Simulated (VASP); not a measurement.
# GW on NaCl (Halite): a test of the settings, part 2 of 3

How far does the GW correction to the gap of NaCl (Halite) depend on the settings? The starting structure is a measured crystal structure from the Crystallography Open Database. Cell and atoms stay as given.

VASP 6.6.1.

Results so far: G0W0 (response cutoff 100 eV, 4×4×4 mesh) 7.70 eV; G0W0 (response cutoff 160 eV, 4×4×4 mesh) 7.85 eV.

## (4) G0W0 (response cutoff 240 eV, 4×4×4 mesh)

Level of this step: G0W0 on LDA; plane waves and PAW (Cl_GW, Na_sv_GW) (VASP).

It reads the orbitals and their derivatives (WAVECAR and WAVEDER) of a run with the empty bands, which follows a ground-state run; neither is shown.

Input file INCAR:

```
SYSTEM = NaCl
PREC = Accurate
ENCUT = 400
ISMEAR = 0
SIGMA = 0.01
LREAL = .FALSE.
GGA = CA
NBANDS = 380
ALGO = EVGW0
NELMGW = 1
ENCUTGW = 240
NOMEGA = 40
PRECFOCK = Fast
NBANDSGW = 16
LWAVE = .FALSE.
LCHARG = .FALSE.
```

Input file POSCAR:

```
NaCl
1.0
    0.0000000000      2.8202800000      2.8202800000
    2.8202800000      0.0000000000      2.8202800000
    2.8202800000      2.8202800000      0.0000000000
Cl Na
1 1
Direct
    0.5000000000      0.5000000000      0.5000000000
    0.0000000000      0.0000000000      0.0000000000
```

Input file KPOINTS:

```
Automatic mesh
0
Gamma
4 4 4
0 0 0
```

The projector-augmented-wave data sets are Cl_GW and Na_sv_GW (LDA family, release 64).

Run with:

```bash
$ mpirun -np 4 vasp_std
```

The program printed:

```text
[banner, memory and clock lines left out]
running    4 mpi-ranks, on    1 nodes
[...]
|                                                                             |
|           W    W    AA    RRRRR   N    N  II  N    N   GGGG   !!!           |
|           W    W   A  A   R    R  NN   N  II  NN   N  G    G  !!!           |
|           W    W  A    A  R    R  N N  N  II  N N  N  G       !!!           |
|           W WW W  AAAAAA  RRRRR   N  N N  II  N  N N  G  GGG   !            |
|           WW  WW  A    A  R   R   N   NN  II  N   NN  G    G                |
|           W    W  A    A  R    R  N    N  II  N    N   GGGG   !!!           |
|                                                                             |
|     The default for ENCUTGWSOFT is different in this version of VASP.       |
|     please manually set ENCUTGWSOFT =240 in the INCAR file.                 |
|                                                                             |

 LDA part: xc-table for (Slater(with rela. corr.)+CA(PZ))
[...]
total number of BLAS operations       2321.56 Gflops
NQ=   4    0.2500    0.2500    0.0000,
|.........|.........|.........|.........|.........|.........|.........|.........
 performed       2920000 updates of chi_q(r,r)
 total number of BLAS operations       3256.27 Gflops
NQ=   5    0.5000    0.2500    0.0000,
|.........|.........|.........|.........|.........|.........|.........|.........
 performed       4030000 updates of chi_q(r,r)
 total number of BLAS operations       4552.69 Gflops
NQ=   6   -0.2500    0.2500    0.0000,
|.........|.........|.........|.........|.........|.........|.........|.........
 performed       5018000 updates of chi_q(r,r)
 total number of BLAS operations       5689.09 Gflops
NQ=   7    0.5000    0.5000    0.0000,
|.........|.........|.........|.........|.........|.........|.........|.........
 performed       5666000 updates of chi_q(r,r)
 total number of BLAS operations       6470.05 Gflops
NQ=   8   -0.2500    0.5000    0.2500,
|.........|.........|.........|.........|.........|.........|.........|.........
 performed       6509000 updates of chi_q(r,r)
 total number of BLAS operations       7443.90 Gflops
 resolving degeneracies of screened two electron integrals

 calculate QP shifts <psi_nk| G(iteration)W_0 |psi_nk>: iteration 1
 entering main loop
[key lines of the parts left out:]
E-fermi :   1.2165
```

Run time: 3.5 min. Hardware: 4 MPI ranks of AMD EPYC 7R43, shared host; peak memory 1.4 GiB.

OUTCAR, selected parts (step 4):

```text
 QP shifts <psi_nk| G(iteration)W_0 |psi_nk>: iteration 1
 for sc-GW calculations column KS-energies equals QP-energies in previous step
 and V_xc(KS)=  KS-energies - (<T + V_ion + V_H > + <T+V_H+V_ion>^1  + <V_x>^1)
 k-point   1 :       0.0000    0.0000    0.0000
  band No.  KS-energies  QP-energies   sigma(KS)   V_xc(KS)     V^pw_x(r,r')   Z            occupation Imag(sigma)
    ...
      5     -13.7134     -15.5693     -17.4549     -14.8501     -24.1257       0.7125       2.0000       1.7843
      6      -1.1345      -3.1628     -17.1134     -14.5462     -18.7853       0.7901       2.0000       0.2461
      7      -1.1345      -3.1628     -17.1134     -14.5462     -18.7853       0.7901       2.0000       0.2461
      8      -1.1345      -3.1628     -17.1134     -14.5462     -18.7853       0.7901       2.0000       0.2461
      9       3.5676       4.7984      -7.3049      -8.7632      -4.1798       0.8440       0.0000      -0.1899
     10       9.6170      11.0850      -6.9009      -8.6576      -3.4318       0.8356       0.0000      -0.2500
     11       9.6170      11.0850      -6.9009      -8.6576      -3.4318       0.8356       0.0000      -0.2500
     12       9.6170      11.0850      -6.9009      -8.6576      -3.4318       0.8356       0.0000      -0.2500
    ...

[... 1 part as in an earlier step ...]

[... 2 further parts left out ...]
[key lines of the parts left out:]
E-fermi :   1.2165
```

G0W0 (response cutoff 240 eV, 4×4×4 mesh): the quasiparticle gap on this mesh is 7.961 eV, +3.259 eV from the LDA gap on the same points, with 380 bands.

## (5) GW0 with iterated eigenvalues (response cutoff 160 eV, 4×4×4 mesh)

It reads the orbitals and their derivatives (WAVECAR and WAVEDER) of a run with the empty bands, which follows a ground-state run; neither is shown.

INCAR, as its differences from that of step 4:

```diff
@@ -7,6 +7,6 @@
 GGA = CA
-NBANDS = 380
+NBANDS = 208
 ALGO = EVGW0
-NELMGW = 1
-ENCUTGW = 240
+NELMGW = 4
+ENCUTGW = 160
 NOMEGA = 40
```

POSCAR is that of step 4.

KPOINTS is that of step 4.

Run with:

```bash
$ mpirun -np 4 vasp_std
```

The program printed:

```text
[banner, memory and clock lines left out]
running    4 mpi-ranks, on    1 nodes
[...]
[... a notice as in an earlier step ...]

 LDA part: xc-table for (Slater(with rela. corr.)+CA(PZ))
 , standard interpolation
 found WAVECAR, reading the header
 POSCAR, INCAR and KPOINTS ok, starting setup
[...]
reading WAVECAR
 the WAVECAR file was read successfully
 initial charge from wavefunction
 available memory per node:    160.87 GB, setting MAXMEM to    164727

 The Fermi energy was updated, please check that it is located mid-gap
 values below the HOMO (VB) or above the LUMO (CB) will cause erroneous energies
 E-fermi :   1.2165

 calculate exact exchange contribution
 the WAVEDER file was read successfully
energies w=
    0.000    0.000    1.954    0.000    3.897    0.000    5.820    0.000
    7.714    0.000    9.574    0.000   11.397    0.000   13.180    0.000
   14.925    0.000   16.635    0.000   18.315    0.000   19.969    0.000
[...]
total number of BLAS operations        368.25 Gflops
NQ=   4    0.2500    0.2500    0.0000,
|.........|.........|.........|.........|.........|.........|.........|.........
 performed       1583000 updates of chi_q(r,r)
 total number of BLAS operations        515.50 Gflops
NQ=   5    0.5000    0.2500    0.0000,
|.........|.........|.........|.........|.........|.........|.........|.........
 performed       2187000 updates of chi_q(r,r)
 total number of BLAS operations        730.68 Gflops
NQ=   6   -0.2500    0.2500    0.0000,
|.........|.........|.........|.........|.........|.........|.........|.........
 performed       2724000 updates of chi_q(r,r)
 total number of BLAS operations        920.35 Gflops
NQ=   7    0.5000    0.5000    0.0000,
|.........|.........|.........|.........|.........|.........|.........|.........
 performed       3075000 updates of chi_q(r,r)
 total number of BLAS operations       1039.58 Gflops
NQ=   8   -0.2500    0.5000    0.2500,
|.........|.........|.........|.........|.........|.........|.........|.........
 performed       3532000 updates of chi_q(r,r)
 total number of BLAS operations       1198.01 Gflops
 resolving degeneracies of screened two electron integrals

 calculate QP shifts <psi_nk| G(iteration)W_0 |psi_nk>: iteration 4
 entering main loop
```

The job ended after 4.7 min (4 MPI ranks; peak memory 0.76 GiB; 19 min of CPU time).

Parts of OUTCAR (step 5):

```text
 QP shifts <psi_nk| G(iteration)W_0 |psi_nk>: iteration 2
 k-point   1 :       0.0000    0.0000    0.0000
  band No. old QP-enery  QP-energies   sigma(KS)   T+V_ion+V_H  V^pw_x(r,r')   Z            occupation Imag(sigma)
    ...
      5     -15.3981     -15.8698     -17.1958       1.1367     -24.1257       0.7137       2.0000       1.7368
      6      -3.0036      -3.3035     -16.7932      13.4116     -18.7853       0.7934       2.0000       0.2482
      7      -3.0036      -3.3035     -16.7932      13.4116     -18.7853       0.7934       2.0000       0.2482
      8      -3.0036      -3.3035     -16.7932      13.4116     -18.7853       0.7934       2.0000       0.2482
      9       4.8506       5.0032      -7.3001      12.3308      -4.1798       0.8469       0.0000      -0.1968
     10      11.1317      11.3136      -6.9254      18.2746      -3.4318       0.8364       0.0000      -0.2599
     11      11.1317      11.3136      -6.9254      18.2746      -3.4318       0.8364       0.0000      -0.2599
     12      11.1317      11.3136      -6.9254      18.2746      -3.4318       0.8364       0.0000      -0.2599
    ...

 QP shifts <psi_nk| G(iteration)W_0 |psi_nk>: iteration 3
 k-point   1 :       0.0000    0.0000    0.0000
  band No. old QP-enery  QP-energies   sigma(KS)   T+V_ion+V_H  V^pw_x(r,r')   Z            occupation Imag(sigma)
    ...
      5     -15.8698     -15.9836     -17.1660       1.1367     -24.1257       0.7137       2.0000       1.7689
      6      -3.3035      -3.3561     -16.7813      13.4116     -18.7853       0.7943       2.0000       0.2487
      7      -3.3035      -3.3561     -16.7813      13.4116     -18.7853       0.7943       2.0000       0.2487
      8      -3.3035      -3.3561     -16.7813      13.4116     -18.7853       0.7943       2.0000       0.2487
      9       5.0032       5.0206      -7.3071      12.3308      -4.1798       0.8471       0.0000      -0.1974
     10      11.3136      11.3352      -6.9352      18.2746      -3.4318       0.8368       0.0000      -0.2606
     11      11.3136      11.3352      -6.9352      18.2746      -3.4318       0.8368       0.0000      -0.2606
     12      11.3136      11.3352      -6.9352      18.2746      -3.4318       0.8368       0.0000      -0.2606
    ...

 QP shifts <psi_nk| G(iteration)W_0 |psi_nk>: iteration 4
 k-point   1 :       0.0000    0.0000    0.0000
  band No. old QP-enery  QP-energies   sigma(KS)   T+V_ion+V_H  V^pw_x(r,r')   Z            occupation Imag(sigma)
    ...
      5     -15.9836     -16.0093     -17.1563       1.1367     -24.1257       0.7143       2.0000       1.7811
      6      -3.3561      -3.3658     -16.7800      13.4116     -18.7853       0.7944       2.0000       0.2487
      7      -3.3561      -3.3658     -16.7800      13.4116     -18.7853       0.7944       2.0000       0.2487
      8      -3.3561      -3.3658     -16.7800      13.4116     -18.7853       0.7944       2.0000       0.2487
      9       5.0206       5.0223      -7.3083      12.3308      -4.1798       0.8475       0.0000      -0.1975
     10      11.3352      11.3376      -6.9365      18.2746      -3.4318       0.8367       0.0000      -0.2608
     11      11.3352      11.3376      -6.9365      18.2746      -3.4318       0.8367       0.0000      -0.2608
     12      11.3352      11.3376      -6.9365      18.2746      -3.4318       0.8367       0.0000      -0.2608
    ...

[... 3 parts as in an earlier step ...]

[... 1 further part left out ...]
[key lines of the parts left out:]
E-fermi :   1.2165
```

GW0 with iterated eigenvalues (response cutoff 160 eV, 4×4×4 mesh): the quasiparticle gap on this mesh is 8.388 eV, +3.686 eV from the LDA gap on the same points, with 208 bands.

## (6) G0W0 (response cutoff 100 eV, 5×5×5 mesh)

It reads the orbitals and their derivatives (WAVECAR and WAVEDER) of a run with the empty bands, which follows a ground-state run; neither is shown.

INCAR, as its differences from that of step 5:

```diff
@@ -7,6 +7,6 @@
 GGA = CA
-NBANDS = 208
+NBANDS = 104
 ALGO = EVGW0
-NELMGW = 4
-ENCUTGW = 160
+NELMGW = 1
+ENCUTGW = 100
 NOMEGA = 40
```

POSCAR is that of step 5.

Input file KPOINTS:

```
Automatic mesh
0
Gamma
5 5 5
0 0 0
```

Run with:

```bash
$ mpirun -np 4 vasp_std
```

The program printed:

```text
[banner, memory and clock lines left out]
running    4 mpi-ranks, on    1 nodes
[...]
[... a notice as in an earlier step ...]

 LDA part: xc-table for (Slater(with rela. corr.)+CA(PZ))
 , standard interpolation
 found WAVECAR, reading the header
 POSCAR, INCAR and KPOINTS ok, starting setup
[...]
reading WAVECAR
 the WAVECAR file was read successfully
 initial charge from wavefunction
 available memory per node:    158.70 GB, setting MAXMEM to    162505

 The Fermi energy was updated, please check that it is located mid-gap
 values below the HOMO (VB) or above the LUMO (CB) will cause erroneous energies
 E-fermi :   1.2150

 calculate exact exchange contribution
 the WAVEDER file was read successfully
energies w=
    0.000    0.000    1.928    0.000    3.846    0.000    5.745    0.000
    7.616    0.000    9.454    0.000   11.255    0.000   13.018    0.000
   14.744    0.000   16.436    0.000   18.096    0.000   19.732    0.000
[...]
total number of BLAS operations        168.06 Gflops
NQ=   6   -0.4000    0.2000    0.0000,
|.........|.........|.........|.........|.........|.........|.........|.........
 performed       2578000 updates of chi_q(r,r)
 total number of BLAS operations        214.41 Gflops
NQ=   7   -0.2000    0.2000    0.0000,
|.........|.........|.........|.........|.........|.........|.........|.........
 performed       3052000 updates of chi_q(r,r)
 total number of BLAS operations        253.17 Gflops
NQ=   8    0.4000    0.4000    0.0000,
|.........|.........|.........|.........|.........|.........|.........|.........
 performed       3427000 updates of chi_q(r,r)
 total number of BLAS operations        283.17 Gflops
NQ=   9   -0.4000    0.4000    0.0000,
|.........|.........|.........|.........|.........|.........|.........|.........
 performed       3901000 updates of chi_q(r,r)
 total number of BLAS operations        322.70 Gflops
NQ=  10   -0.4000    0.4000    0.2000,
|.........|.........|.........|.........|.........|.........|.........|.........
 performed       4475000 updates of chi_q(r,r)
 total number of BLAS operations        373.39 Gflops
 resolving degeneracies of screened two electron integrals

 calculate QP shifts <psi_nk| G(iteration)W_0 |psi_nk>: iteration 1
 entering main loop
```

The job ended after 2.4 min (4 MPI ranks; peak memory 0.74 GiB; 9.7 min of CPU time).

From OUTCAR (step 6):

```text
 QP shifts <psi_nk| G(iteration)W_0 |psi_nk>: iteration 1
 for sc-GW calculations column KS-energies equals QP-energies in previous step
 and V_xc(KS)=  KS-energies - (<T + V_ion + V_H > + <T+V_H+V_ion>^1  + <V_x>^1)
 k-point   1 :       0.0000    0.0000    0.0000
  band No.  KS-energies  QP-energies   sigma(KS)   V_xc(KS)     V^pw_x(r,r')   Z            occupation Imag(sigma)
    ...
      5     -13.7160     -15.1523     -16.8652     -14.8500     -24.1263       0.7127       2.0000       1.7895
      6      -1.1370      -2.7730     -16.6076     -14.5460     -18.7563       0.7936       2.0000       0.2449
      7      -1.1370      -2.7730     -16.6076     -14.5460     -18.7563       0.7936       2.0000       0.2449
      8      -1.1370      -2.7730     -16.6076     -14.5460     -18.7563       0.7936       2.0000       0.2449
      9       3.5669       4.9158      -7.1713      -8.7636      -4.2242       0.8471       0.0000      -0.1869
     10       9.6162      11.2257      -6.7363      -8.6585      -3.4419       0.8374       0.0000      -0.2493
     11       9.6162      11.2257      -6.7363      -8.6585      -3.4419       0.8374       0.0000      -0.2493
     12       9.6162      11.2257      -6.7363      -8.6585      -3.4419       0.8374       0.0000      -0.2493
    ...

[... 1 part as in an earlier step ...]

[... 2 further parts left out ...]
[key lines of the parts left out:]
E-fermi :   1.2150
```

G0W0 (response cutoff 100 eV, 5×5×5 mesh): the quasiparticle gap on this mesh is 7.689 eV, +2.985 eV from the LDA gap on the same points, with 104 bands.

## Rerun on a finer frequency grid

VASP gave no warning about it, but the frequency grid of the run of step 5 is coarse. NOMEGA = 40 has to cover frequencies up to 227 eV, and near 10 eV its points are 1.82 eV apart. A coarse grid also brings a wide broadening, because the default CSHIFT goes as OMEGAMAX/NOMEGA, and that shifts the quasiparticle levels.

The cure is more frequencies, with the end of the grid's dense part (OMEGAMAX) set by hand. CSHIFT is fixed as well, or the broadening would change with every grid. After a fresh ground state and empty bands, the GW step runs with these changes:

```diff
-NOMEGA = 40
+NOMEGA = 384
+MAXMEM = 1400
+OMEGAMAX = 30
+CSHIFT = 0.2
```

MAXMEM only caps each rank's memory. Started by `mpirun -np 8 vasp_std`, it gives these band edges in OUTCAR:

```text
 k-point   1 :       0.0000    0.0000    0.0000
  band No. old QP-enery  QP-energies   sigma(KS)   T+V_ion+V_H  V^pw_x(r,r')   Z            occupation Imag(sigma)
    ...
      8      -3.3272      -3.3373     -16.7516      13.4116     -18.7853       0.7915       2.0000       0.0256
      9       4.9571       4.9580      -7.3727      12.3308      -4.1798       0.8513       0.0000      -0.0351
```

All runs of the test:

| run | NOMEGA | OMEGAMAX (eV) | CSHIFT (eV) | spacing near 10 eV (eV) | gap (eV) | wall time |
| --- | --- | --- | --- | --- | --- | --- |
| first run | 40 | default | default | 1.82 | 8.388 | 4.7 min |
| the same again | 40 | default | default | 1.82 | 8.388 | 2.8 min |
| test | 192 | 30 | 0.4 | 0.30 | 8.310 | 2.8 min |
| test | 192 | 30 | 0.2 | 0.30 | 8.297 | 2.7 min |
| rerun | 384 | 30 | 0.2 | 0.15 | 8.295 | 4.3 min |

Doubling the grid from 192 to 384 points moves the gap by 2 meV. Halving the broadening from 0.4 to 0.2 eV moves it by 13 meV. That leaves about 0.02 eV of doubt from the frequency integration. The first run was on 4 MPI ranks of AMD EPYC 7R43 (Zen 3), shared host. The new runs used another build of VASP 6.6.1, on 8 MPI ranks of AMD EPYC (Zen 4) in a virtual machine, shared host.

Each of these GW runs was repeated in this way:

| run | first gap (eV) | rerun (eV) | change (eV) | NOMEGA | last doubling (eV) | wall time, on various hosts |
| --- | --- | --- | --- | --- | --- | --- |
| G0W0 on LDA, 16 bands, ENCUTGW 100 eV, 4×4×4 mesh | 7.704 | 7.620 | -0.084 | 40 → 384 | +0.004 | 12 s (4 ranks) → 13 s (4 ranks) |
| G0W0 on LDA, 104 bands, ENCUTGW 100 eV, 4×4×4 mesh | 7.699 | 7.626 | -0.073 | 40 → 384 | -0.002 | 28 s (4 ranks) → 23 s (8 ranks) |
| G0W0 on LDA, 208 bands, ENCUTGW 160 eV, 4×4×4 mesh | 7.854 | 7.787 | -0.068 | 40 → 384 | 0.000 | 94 s (4 ranks) → 59 s (8 ranks) |
| evGW0 on LDA, 208 bands, ENCUTGW 160 eV, 4×4×4 mesh (step 5) | 8.388 | 8.295 | -0.093 | 40 → 384 | -0.002 | 4.7 min (4 ranks) → 4.3 min (8 ranks) |
| G0W0 on LDA, 380 bands, ENCUTGW 240 eV, 4×4×4 mesh (step 4) | 7.961 | 7.882 | -0.079 | 40 → 768 | -0.008 | 3.5 min (4 ranks) → 8.4 min (5 ranks) |
| G0W0 on LDA, 104 bands, ENCUTGW 100 eV, 5×5×5 mesh (step 6) | 7.689 | 7.616 | -0.073 | 40 → 384 | -0.009 | 2.4 min (4 ranks) → 52 s (8 ranks) |

The coarse grids put every gap too high, by 0.07 to 0.09 eV. The reruns' values replace them. Differences between these gaps change by up to 0.025 eV. Anything else that rests on VASP's first quasiparticle levels still carries the first grid's error. Convergence in the bands, the response cutoff and the k mesh is a separate matter, which this test doesn't settle.

[end of part 2 of 3]

[Lines on the potential files, build, host, timing and source positions are cut from VASP's logs without a mark.]

[Logs are printed without paths, hosts, clocks, repeated set-up lines and the standing remarks that a program may print on its own settings, such as how far it seeks lower states.]

[Hosts, paths, dates, database ids (printed as entryN), source tags and the programs' standing remarks are cut or masked in the printed files.]
